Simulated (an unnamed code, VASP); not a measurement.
**AlAs in two plane-wave programs**

Wanted: the spread between two codes on one cell, functional and k mesh. The cell is taken from a series of runs on this material, whose earlier steps may have relaxed, scaled, displaced or heated it; both programs get it as it stands.

Method: plane waves, with VASP 6.6.1 beside it; PBE, in the unnamed code.

**1. The structure**

It takes space group F-43m (No. 216, cubic). Conventional cell: a = 5.661 Å, b = 5.661 Å, c = 5.661 Å, α = 90.00°, β = 90.00°, γ = 90.00°. Nearest to As lie 4 Al at 2.45 Å. Nearest to Al lie 4 As at 2.45 Å. Farther neighbours are not listed.

**2. The unnamed code: dielectric response, PBE**

The unnamed code runs on its default PAW (the set named soft_2) files.

The response to a field tests empty states and converges slowly with the mesh.

input.yaml

```yaml
crystal:
  lattice:
    - [0.0, 2.8304, 2.8304]
    - [2.8304, 0.0, 2.8304]
    - [2.8304, 2.8304, 0.0]
  atoms:
    - { symbol: As, position: [0.75, 0.75, 0.75] }
    - { symbol: Al, position: [0.0, 0.0, 0.0] }
kpoints:
  mp_grid: { grid: [5, 5, 5] }
scf:
  occupations: { method: fixed }
hamiltonian:
  xc: pbe
  pseudopotentials: { kind: paw }
dielectric:
  field_mesh: kpoints
```

Run with:

```console
$ dft run input.yaml --threads 4 --pin off --max-ram 8192MiB --backend cpu --events-out ev --progress --plain --runs-dir out
```

Numbers of over 12 decimals in the logs are rounded to 6 here.

What it wrote:

```text
Engine: dft, aarch64-unknown-linux-gnu
Pseudopotentials: kind: paw
Pseudopotential: As, paw, valence charge 15, recommended cutoff 420 eV (normal), As.paw
Pseudopotential: Al, paw, valence charge 3, recommended cutoff 420 eV (normal), Al.paw
Functional definition: PBE
  parameter kappa = 0.804
  parameter beta = 0.066725
  exchange = pbe_x(kappa = kappa, mu = beta*pi^2/3)
  correlation = pbe_c(beta = beta)
Crystal: 2 atoms, lattice volume = 45.350 Å³
Basis set: ecut = 420 eV, 893 PW (Γ), exchange–correlation on 54×54×54 points (8 copies of the dense FFT grid, shifted against one another)
Bands: 13, of which v1, the nominal top of the filled ones, is band 9 counted from 1 (8 counted from 0)
Symmetry: 24 space group operations
k-points: 27 of 125 (irreducible under 4 space group operations, time reversal used)
Non-local potential: As, projectors of the file, l = 0: 2, l = 1: 2, l = 2: 3, l = 3: 1
Non-local potential: Al, projectors of the file, l = 0: 2, l = 1: 2, l = 2: 1
PAW form: soft (Blöchl's): semilocal exchange-correlation on the pseudo side does not see the compensation charge
PAW one-centre angular grid: As, 590 points (default); XC on 64 Gauss nodes
PAW one-centre angular grid: Al, 110 points (default); XC on 64 Gauss nodes
Initial density: superposition of atomic densities (neutral atoms: chi_scale 0, normalization atom), corrected by the library's trained network
Initial wavefunctions: pseudopotential atomic-orbital guess
Functional: x = pbe(κ = 0.804, μ = 0.219515), c = pbe(β = 0.066725)
SCF iter   1: F=—  HF=-5394.567781 eV  |F-HF|=—  |Δ(HF+E_count)|=         —  Δρ=1.03e-3  dr2=8.18e-4  ethr=1.77e-3  ⟨swp⟩=4.8  Hψ=1816  notcnv=0  defer=45
preconditioner: auto → none  [insulator: Δε(μ)=1.633 eV  Ē_g=9.930 eV  n_scr=14 (ndim 8)  ℏωp=15.6 eV  f_vac=0.006  ε∞_Penn≈3.5]
SCF iter   2: F=—  HF=-5394.567362 eV  |F-HF|=—  |Δ(HF+E_count)|=   4.19e-4  Δρ=3.49e-4  dr2=4.27e-5  ethr=4.54e-6  ⟨swp⟩=2.3  Hψ=707  notcnv=0  defer=48
SCF iter   3: F=—  HF=-5394.567397 eV  |F-HF|=—  |Δ(HF+E_count)|=   3.43e-5  Δρ=1.39e-4  dr2=4.45e-6  ethr=2.37e-7  ⟨swp⟩=2.3  Hψ=495  notcnv=0  defer=19
SCF iter   4: F=—  HF=-5394.567403 eV  |F-HF|=—  |Δ(HF+E_count)|=   6.72e-6  Δρ=3.22e-5  dr2=5.43e-7  ethr=2.47e-8  ⟨swp⟩=2.0  Hψ=594  notcnv=0
SCF iter   5: F=—  HF=-5394.567404 eV  |F-HF|=—  |Δ(HF+E_count)|=   6.43e-7  Δρ=8.50e-6  dr2=1.58e-8  ethr=3.02e-9  ⟨swp⟩=2.0  Hψ=594  notcnv=0
SCF iter   6: F=—  HF=-5394.567404 eV  |F-HF|=—  |Δ(HF+E_count)|=   2.77e-8  Δρ=6.44e-7  dr2=1.06e-10  ethr=8.78e-11  ⟨swp⟩=2.0  Hψ=459  notcnv=0
SCF iter   7: F=-5394.567404 eV  HF=-5394.567404 eV  |F-HF|=1.82e-12  |Δ(HF+E_count)|=  1.85e-10  Δρ=6.43e-8  dr2=1.55e-12  ethr=1.00e-12  ⟨swp⟩=3.3  Hψ=1206  notcnv=0
SCF 1 converged in 7 iterations: F = -5394.567404 eV  dr2 = 1.55e-12
  greatest PAW one-centre occupation: 0.999 electrons in one spin orbital (limit 2), on the As atom at site 0 (counted from 0), in its partial waves of l = 2
NSCF: frozen V_eff on 6 k-points
DFPT response loops at Γ: preconditioner auto → none (the input reference at scf.mixing.eps_inf says where Resta's filter doesn't serve); β = 0.50; Broyden in place of MSR1
WARN: field response: the 5×5×5 k-mesh looks too coarse for the field response at k = (0.0000, 0.0000, 0.0000), direct gap 2.052 eV: take ε∞, Z* and everything formed from them as unconverged in the mesh. The response there varies over an interband length of 2.10 Å as this mesh's differences read it, which a coarse mesh reads short; the mesh's real-space period, 20.0 Å, is under 14 times that, 29.4 Å: field_mesh: auto, beside no phonons.dynamical_quadrupoles, solves it inside a basis that this mesh spans and, under method: fd, where it gets none, on a denser mesh; else type a denser kpoints.mp_grid, and compare
SCF converged after 7 iterations
Free energy (F): -5394.567404 eV
Harris-Foulkes:  -5394.567404 eV  (|F-HF|=1.82e-12)
Internal energy: -5394.567404 eV  (E = F + TS)
E sigma→0 (E₀):  -5394.567404 eV
Fermi energy:    6.381554 eV
--- Per-component energies (eV) ---
  E_band       = -265.860245
  E_kinetic    = 126.961914
  E_local      = -2114.094158  (includes V_loc(G=0)·N_el)
  E_nonlocal   = -659.949501
  E_hartree    = 1131.100411
  E_xc         = -119.134157
  E_vxc        = -108.491234  (∫ρ·V_xc dr)
  E_paw        = -2303.115860  (= ΣΔE_a)
  E_vpaw       = 227.511857  (= ΣTr[D̂ρ^β])
  E_aug_tail   = 0.000006  (compensation charges beyond the density's cutoff)
  E_ewald      = -1456.336059
  E_smearing   = -0.000000  (= −TS)
  E_closure    = -0.000000  (closes the sum)
  Σ components = -5394.567404   (vs F -5394.567404, Δ=0.00e0)
--- Band table (eV; the first three rows and the last of 27) ---
  k-point 0: bands = [... 5 lower, -5.4821, 6.3816, 6.3816, 6.3816, 8.4331, 10.6748, 10.6748, 10.6748]
  k-point 1: bands = [... 5 lower, -5.1017, 3.7582, 6.0326, 6.0326, 9.1451, 11.2134, 11.2134, 12.0643]
  k-point 2: bands = [... 5 lower, -4.2607, 1.2332, 5.6180, 5.6180, 8.6079, 11.1427, 11.1427, 14.1368]
  k-point 26: bands = [... 5 lower, -3.6688, 1.3933, 3.2627, 4.1686, 10.2743, 11.2775, 11.6626, 14.8365]
--- Dielectric response (ions clamped): 1 representative field direction + reference, on 27 of 125 k-points (Σ response iterations 8) ---
  k mesh reduced under 4 symmetry operations, with k and −k counted as one. Each operation leaves every solved perturbation unchanged. A smaller set is not considered because the run solves the response to a homogeneous field
  ε∞ (high-frequency dielectric tensor):
        8.412639     0.000000    -0.000000
       -0.000000     8.412639     0.000000
        0.000000     0.000000     8.412639
  Born effective charges Z* (e; rows j = field, columns β = displacement):
    site 0:
        -2.13432    0.00000   -0.00000
        -0.00000   -2.13432    0.00000
        -0.00000    0.00000   -2.13432
    site 1:
         2.13432   -0.00000    0.00000
         0.00000    2.13432    0.00000
         0.00000   -0.00000    2.13432
  Z* charge neutrality: 2.911e-6 e pre-enforcement
  k-mesh period / interband length: 20.0 Å / 2.10 Å = 9.53 at k = (0.0000, 0.0000, 0.0000), direct gap 2.052 eV — UNDER 14: by this measure the k-mesh is too coarse for the response
```

Run time: 1.4 s. Hardware: 4 threads of Arm Neoverse V2, shared host; peak memory 0.41 GiB.

**3. VASP: dielectric response, PBE**

The same cell, functional and mesh now go to VASP, with its own data sets.

Lines of VASP's logs that name or quote its potential files are left out.

INCAR

```
SYSTEM = AlAs
PREC = Accurate
ENCUT = 400
EDIFF = 1E-08
NELM = 120
ISMEAR = 0
SIGMA = 0.01
LREAL = .FALSE.
ALGO = Normal
GGA = PE
NBANDS = 10
LORBIT = 11
LWAVE = .FALSE.
LCHARG = .FALSE.
ISIF = 2
LEPSILON = .TRUE.
LASPH = .TRUE.
GGA_COMPAT = .FALSE.
EFERMI = MIDGAP
```

POSCAR

```
AlAs
1.0
    0.0000000000      2.8304000000      2.8304000000
    2.8304000000      0.0000000000      2.8304000000
    2.8304000000      2.8304000000      0.0000000000
As Al
1 1
Direct
    0.7500000000      0.7500000000      0.7500000000
    0.0000000000      0.0000000000      0.0000000000
```

KPOINTS

```
Automatic mesh
0
Gamma
5 5 5
0 0 0
```

PAW data sets: As and Al (PBE family, release 64).

Run with:

```console
$ mpirun -np 1 vasp_std
```

What it wrote:

```text
[banner, memory and clock lines left out]
running    1 mpi-ranks, on    1 nodes
 distrk:  each k-point on    1 cores,    1 groups
 distr:  one band on    1 cores,    1 groups

 POSCAR found type information on POSCAR AsAl
 POSCAR found :  2 types and       2 ions
 LDA part: xc-table for (Slater+PW92), standard interpolation
 POSCAR, INCAR and KPOINTS ok, starting setup
 FFT: planning ... GRIDC
 FFT: planning ... GRID_SOFT
 FFT: planning ... GRID
 WAVECAR not read
 entering main loop
       N       E                     dE             d eps       ncg     rms          rms(c)
DAV:   1     0.954064596106E+01    0.95406E+01   -0.25748E+03   208   0.475E+02
DAV:   2    -0.885731477529E+01   -0.18398E+02   -0.17493E+02   270   0.820E+01
DAV:   3    -0.956484443046E+01   -0.70753E+00   -0.70698E+00   250   0.159E+01
DAV:   4    -0.956967694196E+01   -0.48325E-02   -0.48323E-02   218   0.163E+00
DAV:   5    -0.956976527954E+01   -0.88338E-04   -0.88337E-04   246   0.213E-01    0.325E+00
DAV:   6    -0.937252043387E+01    0.19724E+00   -0.36005E-01   214   0.234E+00    0.189E+00
DAV:   7    -0.933744112557E+01    0.35079E-01   -0.17907E-01   230   0.179E+00    0.690E-01
DAV:   8    -0.933816767733E+01   -0.72655E-03   -0.11610E-02   212   0.546E-01    0.108E-01
DAV:   9    -0.933831252639E+01   -0.14485E-03   -0.38713E-04   230   0.124E-01    0.643E-02
DAV:  10    -0.933845441738E+01   -0.14189E-03   -0.20761E-04   228   0.825E-02    0.816E-03
DAV:  11    -0.933845637038E+01   -0.19530E-05   -0.23713E-05   230   0.210E-02    0.675E-03
DAV:  12    -0.933845628037E+01    0.90009E-07   -0.16236E-06   212   0.726E-03    0.234E-03
DAV:  13    -0.933845640595E+01   -0.12558E-06   -0.54450E-07   218   0.341E-03    0.154E-03
DAV:  14    -0.933845640011E+01    0.58419E-08   -0.35715E-08   216   0.935E-04
   1 F= -.93384564E+01 E0= -.93384564E+01  d E =0.000000E+00
 Linear response reoptimize wavefunctions to high precision
DAV:   1    -0.933845640710E+01   -0.69920E-08   -0.37723E-09   238   0.301E-04
DAV:   2    -0.933845640711E+01   -0.72760E-11   -0.23750E-11   116   0.374E-05
 Linear response G [H, r] |phi>, progress :
  Direction:   1
       N       E                     dE             d eps       ncg     rms
RMM:   1    -0.483531694737E+02   -0.48353E+02    0.57824E+00   489   0.448E+01
RMM:   2    -0.398126069142E+02    0.85406E+01   -0.35001E+00   324   0.114E+01
RMM:   3    -0.398231251675E+02   -0.10518E-01   -0.56874E-02   326   0.151E+00
RMM:   4    -0.398234069381E+02   -0.28177E-03   -0.13560E-03   339   0.253E-01
RMM:   5    -0.398234204203E+02   -0.13482E-04   -0.68656E-05   338   0.513E-02
RMM:   6    -0.398234212852E+02   -0.86482E-06   -0.18343E-05   355   0.133E-02
RMM:   7    -0.398234214225E+02   -0.13733E-06   -0.17851E-05   348   0.509E-03
RMM:   8    -0.398234216696E+02   -0.24716E-06   -0.28074E-05   356   0.323E-03
RMM:   9    -0.398234217731E+02   -0.10348E-06   -0.17678E-05   325   0.277E-03
RMM:  10    -0.398234219176E+02   -0.14445E-06   -0.46577E-05   239   0.265E-03
RMM:  11    -0.398234218711E+02    0.46432E-07   -0.15871E-05   196   0.262E-03
RMM:  12    -0.398234218720E+02   -0.87267E-09   -0.12106E-05   154   0.262E-03
 Linear response G [H, r] |phi>, progress :
  Direction:   2
       N       E                     dE             d eps       ncg     rms
RMM:   1    -0.492209366303E+02   -0.49221E+02   -0.33268E+01   485   0.437E+01
RMM:   2    -0.402000684106E+02    0.90209E+01   -0.29033E+00   325   0.107E+01
RMM:   3    -0.402207514525E+02   -0.20683E-01   -0.45592E-02   327   0.141E+00
RMM:   4    -0.402211649911E+02   -0.41354E-03   -0.12250E-03   340   0.236E-01
RMM:   5    -0.402211773022E+02   -0.12311E-04   -0.58683E-05   339   0.489E-02
RMM:   6    -0.402211781482E+02   -0.84608E-06   -0.11681E-05   359   0.122E-02
RMM:   7    -0.402211782861E+02   -0.13783E-06   -0.68373E-06   350   0.442E-03
RMM:   8    -0.402211782958E+02   -0.97565E-08    0.10801E-05   362   0.263E-03
RMM:   9    -0.402211782709E+02    0.24904E-07   -0.54125E-06   314   0.221E-03
RMM:  10    -0.402211783657E+02   -0.94818E-07    0.20780E-05   253   0.209E-03
RMM:  11    -0.402211783552E+02    0.10493E-07   -0.36034E-05   190   0.207E-03
RMM:  12    -0.402211783849E+02   -0.29638E-07   -0.62051E-05   159   0.207E-03
 Linear response G [H, r] |phi>, progress :
  Direction:   3
       N       E                     dE             d eps       ncg     rms
RMM:   1    -0.255442404263E+02   -0.25544E+02    0.18688E+02   454   0.416E+01
RMM:   2    -0.242692165845E+02    0.12750E+01   -0.26175E+00   321   0.924E+00
RMM:   3    -0.242819749093E+02   -0.12758E-01   -0.58141E-02   326   0.131E+00
RMM:   4    -0.242822298331E+02   -0.25492E-03   -0.12926E-03   337   0.220E-01
RMM:   5    -0.242822500645E+02   -0.20231E-04   -0.71794E-05   337   0.456E-02
RMM:   6    -0.242822508203E+02   -0.75580E-06   -0.16077E-05   350   0.124E-02
RMM:   7    -0.242822508223E+02   -0.19850E-08   -0.12902E-05   346   0.457E-03
RMM:   8    -0.242822508145E+02    0.77509E-08   -0.18838E-05   341   0.271E-03
RMM:   9    -0.242822507673E+02    0.47242E-07   -0.26762E-05   279   0.222E-03
RMM:  10    -0.242822507307E+02    0.36652E-07   -0.10114E-04   231   0.208E-03
RMM:  11    -0.242822507440E+02   -0.13364E-07   -0.20253E-05   170   0.205E-03
RMM:  12    -0.242822507570E+02   -0.12997E-07   -0.24747E-05   137   0.205E-03
[...]
RMM:   5    -0.182257316278E+01   -0.10760E-06   -0.32529E-07   335   0.296E-03
RMM:   6    -0.182257316947E+01   -0.66890E-08   -0.58559E-08   335   0.766E-04
 change of polarisation eV/A/(eV/A) component  1 :     3.645     1.941     0.518
 dielectric tensor                  component  1 :    15.545     7.745     2.066
 Linear response to external field (no local field effect), progress :
  Direction:   2
       N       E                     dE             d eps       ncg     rms          rms(c)
RMM:   1    -0.176954286561E+01   -0.17695E+01   -0.83066E+00   455   0.380E+00
RMM:   2    -0.182799563988E+01   -0.58453E-01   -0.19194E-02   319   0.669E-01
RMM:   3    -0.182814407570E+01   -0.14844E-03   -0.25560E-04   330   0.790E-02
RMM:   4    -0.182814702447E+01   -0.29488E-05   -0.73992E-06   330   0.138E-02
RMM:   5    -0.182814713213E+01   -0.10766E-06   -0.31100E-07   342   0.295E-03
RMM:   6    -0.182814713629E+01   -0.41654E-08   -0.12211E-08   336   0.737E-04
 change of polarisation eV/A/(eV/A) component  2 :     1.941     3.656    -0.532
 dielectric tensor                  component  2 :     7.745    15.589    -2.122
 Linear response to external field (no local field effect), progress :
  Direction:   3
       N       E                     dE             d eps       ncg     rms          rms(c)
RMM:   1    -0.812728986980E+00   -0.81273E+00   -0.39630E+00   437   0.260E+00
RMM:   2    -0.857287956606E+00   -0.44559E-01   -0.77072E-03   316   0.428E-01
RMM:   3    -0.857354487811E+00   -0.66531E-04   -0.98134E-05   319   0.527E-02
RMM:   4    -0.857355832357E+00   -0.13445E-05   -0.21191E-06   329   0.920E-03
RMM:   5    -0.857355918899E+00   -0.86542E-07   -0.89807E-08   327   0.210E-03
RMM:   6    -0.857355923315E+00   -0.44157E-08   -0.19297E-09   319   0.551E-04
 change of polarisation eV/A/(eV/A) component  3 :     0.518    -0.532     1.715
 dielectric tensor                  component  3 :     2.067    -2.123     7.842
 Linear response to external field, progress :
  Direction:   1
       N       E                     dE             d eps       ncg     rms          rms(c)
RMM:   1    -0.145008755379E+01   -0.14501E+01   -0.68693E+00  1204   0.337E+00
RMM:   2    -0.150256723853E+01   -0.52480E-01   -0.15135E-02   867   0.587E-01    0.162E+00
RMM:   3    -0.146879651800E+01    0.33771E-01   -0.32594E-02   871   0.847E-01    0.934E-01
RMM:   4    -0.154429425530E+01   -0.75498E-01   -0.39049E-02   859   0.996E-01    0.175E-01
RMM:   5    -0.157196243896E+01   -0.27668E-01   -0.16256E-03   865   0.250E-01    0.294E-02
RMM:   6    -0.157281950502E+01   -0.85707E-03   -0.64042E-05   907   0.391E-02    0.174E-02
RMM:   7    -0.157437530488E+01   -0.15558E-02   -0.30360E-05   865   0.315E-02    0.213E-03
RMM:   8    -0.157440662323E+01   -0.31318E-04   -0.16579E-06   939   0.427E-03    0.627E-04
RMM:   9    -0.157440907254E+01   -0.24493E-05   -0.31571E-07   907   0.207E-03    0.133E-04
RMM:  10    -0.157441160342E+01   -0.25309E-05   -0.46752E-07   927   0.525E-04    0.749E-05
RMM:  11    -0.157440885237E+01    0.27511E-05   -0.68794E-07   839   0.284E-04    0.203E-05
RMM:  12    -0.157440932556E+01   -0.47320E-06    0.14142E-06   536   0.192E-04    0.132E-05
RMM:  13    -0.157440898427E+01    0.34130E-06   -0.33872E-07   305   0.185E-04    0.332E-06
 change of polarisation eV/A/(eV/A) component  1 :     2.865     1.123     0.303
 dielectric tensor                  component  1 :    12.433     4.482     1.210
 Linear response to external field, progress :
  Direction:   2
       N       E                     dE             d eps       ncg     rms          rms(c)
RMM:   1    -0.145007422178E+01   -0.14501E+01   -0.68691E+00  1204   0.337E+00
RMM:   2    -0.150256403269E+01   -0.52490E-01   -0.15167E-02   868   0.587E-01    0.162E+00
RMM:   3    -0.146879457131E+01    0.33769E-01   -0.32637E-02   870   0.848E-01    0.934E-01
RMM:   4    -0.154428857158E+01   -0.75494E-01   -0.39070E-02   859   0.996E-01    0.175E-01
RMM:   5    -0.157196539044E+01   -0.27677E-01   -0.16242E-03   865   0.250E-01    0.294E-02
RMM:   6    -0.157281949199E+01   -0.85410E-03   -0.63596E-05   906   0.390E-02    0.174E-02
RMM:   7    -0.157437644211E+01   -0.15570E-02   -0.30168E-05   864   0.315E-02    0.213E-03
RMM:   8    -0.157440758485E+01   -0.31143E-04   -0.16007E-06   939   0.427E-03    0.627E-04
RMM:   9    -0.157440998617E+01   -0.24013E-05   -0.24364E-07   901   0.207E-03    0.133E-04
RMM:  10    -0.157441252096E+01   -0.25348E-05   -0.42471E-07   935   0.523E-04    0.748E-05
RMM:  11    -0.157440974090E+01    0.27801E-05   -0.90218E-07   839   0.283E-04    0.203E-05
RMM:  12    -0.157441023147E+01   -0.49057E-06    0.57311E-06   525   0.191E-04    0.134E-05
RMM:  13    -0.157440993126E+01    0.30020E-06   -0.20680E-06   324   0.184E-04    0.370E-06
 change of polarisation eV/A/(eV/A) component  2 :     1.123     2.865     0.284
 dielectric tensor                  component  2 :     4.480    12.433     1.134
 Linear response to external field, progress :
  Direction:   3
       N       E                     dE             d eps       ncg     rms          rms(c)
RMM:   1    -0.145468199360E+01   -0.14547E+01   -0.69152E+00  1199   0.336E+00
RMM:   2    -0.150256857026E+01   -0.47887E-01   -0.14953E-02   867   0.585E-01    0.162E+00
RMM:   3    -0.146880157173E+01    0.33767E-01   -0.32480E-02   871   0.847E-01    0.934E-01
RMM:   4    -0.154430867891E+01   -0.75507E-01   -0.38979E-02   859   0.996E-01    0.175E-01
RMM:   5    -0.157195814714E+01   -0.27649E-01   -0.16254E-03   865   0.250E-01    0.294E-02
RMM:   6    -0.157282223866E+01   -0.86409E-03   -0.64348E-05   906   0.391E-02    0.174E-02
RMM:   7    -0.157437576812E+01   -0.15535E-02   -0.30333E-05   864   0.315E-02    0.213E-03
RMM:   8    -0.157440742653E+01   -0.31658E-04   -0.16366E-06   940   0.427E-03    0.628E-04
RMM:   9    -0.157441021205E+01   -0.27855E-05   -0.19578E-07   901   0.207E-03    0.133E-04
RMM:  10    -0.157441266898E+01   -0.24569E-05   -0.10311E-07   927   0.525E-04    0.755E-05
RMM:  11    -0.157440982584E+01    0.28431E-05   -0.20963E-07   828   0.285E-04    0.207E-05
RMM:  12    -0.157441033315E+01   -0.50731E-06    0.83865E-07   550   0.192E-04    0.134E-05
RMM:  13    -0.157441002648E+01    0.30667E-06   -0.84565E-07   321   0.185E-04    0.361E-06
 change of polarisation eV/A/(eV/A) component  3 :     0.776     0.651     2.865
 dielectric tensor                  component  3 :     3.096     2.596    12.433
 Born effective charges drift removed
```

**Going back: too coarse a k mesh for the dielectric tensor**

The dielectric tensor of VASP's dielectric run in step 3 comes from a 5×5×5 mesh. It converges far more slowly with the k mesh than the energy does, because the transitions with the least energy weigh most and often lie in a small part of the zone. VASP doesn't warn of that, so only denser meshes can show it.

The rerun has a denser mesh. Changes to INCAR:

```diff
+KPAR = 4
```

KPOINTS:

```
Automatic mesh
0
Gamma
20 20 20
0 0 0
```

KPAR shares the k points among the ranks. The runs of the test:

| run | k mesh | ε∞ xx |
| --- | --- | --- |
| first run | 5×5×5 | 12.433 |
| the same again | 5×5×5 | 12.433 |
| test | 8×8×8 | 9.777 |
| test | 10×10×10 | 9.442 |
| test | 15×15×15 | 9.304 |
| rerun | 20×20×20 | 9.296 |

The last two rows agree within 0.008 in ε∞, so these results are converged in this setting to about that. The first run was on 1 MPI rank of Intel Xeon Platinum 8488C (Sapphire Rapids), shared host. The new runs used another build of VASP 6.6.1, on 4 MPI ranks of AMD EPYC (Zen 3) in a virtual machine, shared host.

ε∞ xx goes from 12.433 to 9.296 (-25.2 %). The new values replace the first ones. The other numbers above are still those of the first settings.

[end of part 1 of 2]

[Lines on the potential files, build, host, timing and source positions are cut from VASP's logs without a mark.]

[Logs are printed without paths, hosts, clocks, repeated set-up lines and the standing remarks that a program may print on its own settings, such as how far it seeks lower states.]

[Hosts, paths, dates, database ids (printed as entryN), source tags and the programs' standing remarks are cut or masked in the printed files.]

[VASP runs that did not converge can be left out without a line of their own.]
